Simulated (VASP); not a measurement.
# Te2Mo: the band gap, functional by functional, part 3 of 3

How does the band gap of Te2Mo depend on the functional? The starting structure is a measured crystal structure from the Crystallography Open Database. Cell and atoms stay as given. Meshes and data sets differ where the inputs say so.

VASP 6.6.1.

Results so far: LDA 0.704 eV; PBE 0.739 eV; r2SCAN 0.832 eV; TB-mBJ 0.822 eV; LDA+U (Mo d 4.38 eV) 0.687 eV.

The database entry behind the starting cell has ideal inner coordinates that were not refined, so it need not match the best structure at ambient conditions.

### Step 7. Bands with r2SCAN+U (Mo d 2.2 eV) (continued)

Level of this step: r2SCAN, DFT+U (Mo d 2.2 eV), spin-polarised from an antiferromagnetic start; plane waves and PAW (Te, Mo_sv) (VASP).

From OUTCAR (step 7):

```text
  Total        4.9804988      4.9804988      8.1529465     -0.0000000     -0.0000000      0.0000000
  in kB       53.2849320     53.2849320     87.2260425     -0.0000000     -0.0000000      0.0000000
  external PRESSURE =      64.5986355 kB  Pullay stress =       0.0000000 kB

 POSITION                                       TOTAL-FORCE (eV/Angst)
 -----------------------------------------------------------------------------------
      1.75950      1.01585      5.23650         0.000000     -0.000000      0.990958
     -0.00000      2.03170     12.21850         0.000000     -0.000000      0.990958
      1.75950      1.01585      1.74550        -0.000000     -0.000000     -0.990958
     -0.00000      2.03170      8.72750         0.000000      0.000000     -0.990958
      1.75950      1.01585     10.47300        -0.000000     -0.000000      0.000000
     -0.00000      2.03170      3.49100         0.000000      0.000000      0.000000
 -----------------------------------------------------------------------------------
    total drift:                               -0.000000      0.000000     -0.000000

  FREE ENERGIE OF THE ION-ELECTRON SYSTEM (eV)
  ---------------------------------------------------
  free  energy   TOTEN  =      -150.1961048766 eV

  energy  without entropy=     -150.1961048766  energy(sigma->0) =     -150.19610488

 magnetization (x)
# of ion       s       p       d       tot
------------------------------------------
    1        0.000   0.000  -0.000   0.000
    2       -0.000  -0.000   0.000  -0.000
    3        0.000   0.000  -0.000   0.000
    4       -0.000  -0.000   0.000  -0.000
    5       -0.000  -0.000  -0.000  -0.000
    6        0.000   0.000   0.000   0.000
--------------------------------------------------
tot          0.000   0.000   0.000   0.000

[... 2 parts as in an earlier step ...]

[... 1 further part left out ...]
[key lines of the parts left out:]
E-fermi :   8.4326
```

r2SCAN+U (Mo d 2.2 eV) gives a least gap of 0.829 eV, and a least direct gap of 1.064 eV. The least gap is +0.125 eV from that of LDA.

### Step 8. Bands with HSE06

HSE06 mixes in a quarter of exact exchange at short range, at far higher cost; in semiconductors this cures much of the gap error, while metals seldom gain. This run uses a 5×5×1 mesh. Its starting orbitals come from a semilocal run on the same mesh, not shown.

Contents of INCAR:

```
SYSTEM = Te2Mo
PREC = Accurate
ENCUT = 350
EDIFF = 1E-06
NELM = 100
ISMEAR = 0
SIGMA = 0.03
LREAL = .FALSE.
ALGO = Normal
LHFCALC = .TRUE.
AEXX = 0.25
GGA = PE
HFSCREEN = 0.2
LASPH = .TRUE.
NBANDS = 35
ISPIN = 2
MAGMOM = 0 0 0 0 1 -1
LMAXMIX = 4
PRECFOCK = Fast
LORBIT = 11
LWAVE = .FALSE.
LCHARG = .FALSE.
KPAR = 2
```

Contents of POSCAR:

```
Te2Mo
1.0
    3.5190000000      0.0000000000      0.0000000000
   -1.7595000000      3.0475433959      0.0000000000
    0.0000000000      0.0000000000     13.9640000000
Te Mo
4 2
Direct
    0.6666666667      0.3333333333      0.3750000000
    0.3333333333      0.6666666667      0.8750000000
    0.6666666667      0.3333333333      0.1250000000
    0.3333333333      0.6666666667      0.6250000000
    0.6666666667      0.3333333333      0.7500000000
    0.3333333333      0.6666666667      0.2500000000
```

Contents of KPOINTS:

```
Automatic mesh
0
Gamma
5 5 1
0 0 0
```

Contents of KPOINTS_OPT:

```
Line mode
8
Line-mode
Reciprocal
  0.00000000   0.00000000   0.00000000 GAMMA
  0.50000000   0.00000000   0.00000000 M

  0.50000000   0.00000000   0.00000000 M
  0.33333333   0.33333333   0.00000000 K

  0.33333333   0.33333333   0.00000000 K
  0.00000000   0.00000000   0.00000000 GAMMA

  0.00000000   0.00000000   0.00000000 GAMMA
  0.00000000   0.00000000   0.50000000 A

  0.00000000   0.00000000   0.50000000 A
  0.50000000   0.00000000   0.50000000 L

  0.50000000   0.00000000   0.50000000 L
  0.33333333   0.33333333   0.50000000 H

  0.33333333   0.33333333   0.50000000 H
  0.00000000   0.00000000   0.50000000 A

  0.50000000   0.00000000   0.50000000 L
  0.50000000   0.00000000   0.00000000 M

  0.33333333   0.33333333   0.00000000 K
  0.33333333   0.33333333   0.50000000 H
```

The projector-augmented-wave data sets are Te and Mo_sv (PBE family, release 64).

The run is started by

```bash
mpirun -np 4 vasp_std
```

Log:

```text
[banner, memory and clock lines left out]
running    4 mpi-ranks, on    1 nodes
[...]
LDA part: xc-table for (Slater+PW92), standard interpolation
|                                                                             |
|           W    W    AA    RRRRR   N    N  II  N    N   GGGG   !!!           |
|           W    W   A  A   R    R  NN   N  II  NN   N  G    G  !!!           |
|           W    W  A    A  R    R  N N  N  II  N N  N  G       !!!           |
|           W WW W  AAAAAA  RRRRR   N  N N  II  N  N N  G  GGG   !            |
|           WW  WW  A    A  R   R   N   NN  II  N   NN  G    G                |
|           W    W  A    A  R    R  N    N  II  N    N   GGGG   !!!           |
|                                                                             |
|     The number of bands has been changed from the values supplied in [...]  |
|     The orbitals not found in the WAVECAR file will be initialized with     |
|     random numbers, which is usually adequate. For correlated               |
[...]
DAV:  11    -0.436935473429E+02   -0.26170E-05   -0.82964E-07   444   0.545E-03    0.172E-01
DAV:  12    -0.436935488536E+02   -0.15106E-05   -0.22612E-07   440   0.272E-03    0.103E-01
DAV:  13    -0.436935497972E+02   -0.94358E-06   -0.97539E-08   448   0.172E-03
   1 F= -.43693550E+02 E0= -.43693550E+02  d E =-.126311E-15  mag=     0.0000
 Start KPOINTS_OPT (optional k-point list driver)
k-point batch [1-5\72]
       N       E                     dE             ncg
DAV:   1    -0.208449828716E+03   -0.18571E+04      872
DAV:   2    -0.223846126884E+04   -0.20300E+04      864
DAV:   3    -0.239651378479E+04   -0.15805E+03      824
DAV:   4    -0.240377710354E+04   -0.72633E+01      932
DAV:   5    -0.240391789690E+04   -0.14079E+00      844
DAV:   6    -0.240392055147E+04   -0.26546E-02      940
DAV:   7    -0.240392060854E+04   -0.57067E-04      852
DAV:   8    -0.240392061011E+04   -0.15697E-05      696
DAV:   9    -0.240392061020E+04   -0.90121E-07      528
[...]
k-point batch [61-65\72]
       N       E                     dE             ncg
DAV:   1    -0.409068237228E+03   -0.78267E+04      880
DAV:   2    -0.230064474357E+04   -0.18916E+04      836
DAV:   3    -0.245614113771E+04   -0.15550E+03      852
DAV:   4    -0.246363396613E+04   -0.74928E+01      944
```

The job ended after 51 min (4 MPI ranks of AMD EPYC 7R43, shared host).

The run was stopped at its time limit.

### Step 9. All runs side by side

| level | ended | gap (eV) | least direct gap (eV) | mesh | core minutes |
| --- | --- | --- | --- | --- | --- |
| LDA | converged | 0.704 | 0.98 | 8×8×2 | 9.8 |
| PBE | converged | 0.739 | 0.986 | 8×8×2 | 9.53 |
| r2SCAN | converged | 0.832 | 1.071 | 8×8×2 | 39.1 |
| TB-mBJ | converged | 0.822 | 1.012 | 8×8×2 | 18.9 |
| LDA+U (Mo d 4.38 eV) | converged | 0.687 | 0.973 | 8×8×2 | 8.67 |
| r2SCAN+U (Mo d 2.2 eV) | converged | 0.829 | 1.064 | 8×8×2 | 36.3 |
| HSE06 | cut off by time | - | - | 5×5×1 | 204.0 |

Core minutes are wall time times ranks of the run shown, on a shared host.

### Step 10. Summary of results

```json
{"gap, LDA": "0.704 eV", "gap, PBE": "0.739 eV", "gap, r2SCAN": "0.832 eV", "gap, TB-mBJ": "0.822 eV", "gap, LDA+U (Mo d 4.38 eV)": "0.687 eV", "gap, r2SCAN+U (Mo d 2.2 eV)": "0.829 eV"}
```

Without spin-orbit coupling the gap of Te2Mo runs from 0.687 eV (LDA+U (Mo d 4.38 eV)) to 0.832 eV (r2SCAN). No run with spin-orbit coupling gave a result here, and with elements this heavy it can change the gap or reorder the bands. LASPH is on in some of these runs and off in others, which adds a little to the differences. With LDA the atoms feel forces of up to 0.6 eV/Å on this structure, so their positions aren't those of that level, which can move the gap. Direct gaps are counted within one spin. These are gaps between Kohn-Sham or generalised Kohn-Sham levels of a static lattice, without excitons or temperature. No result to use came from HSE06. Further runs on this material are not shown.

[Lines on the potential files, build, host, timing and source positions are cut from VASP's logs without a mark.]

[Logs are printed without paths, hosts, clocks, repeated set-up lines and the standing remarks that a program may print on its own settings, such as how far it seeks lower states.]

[Hosts, paths, dates, database ids (printed as entryN), source tags and the programs' standing remarks are cut or masked in the printed files.]
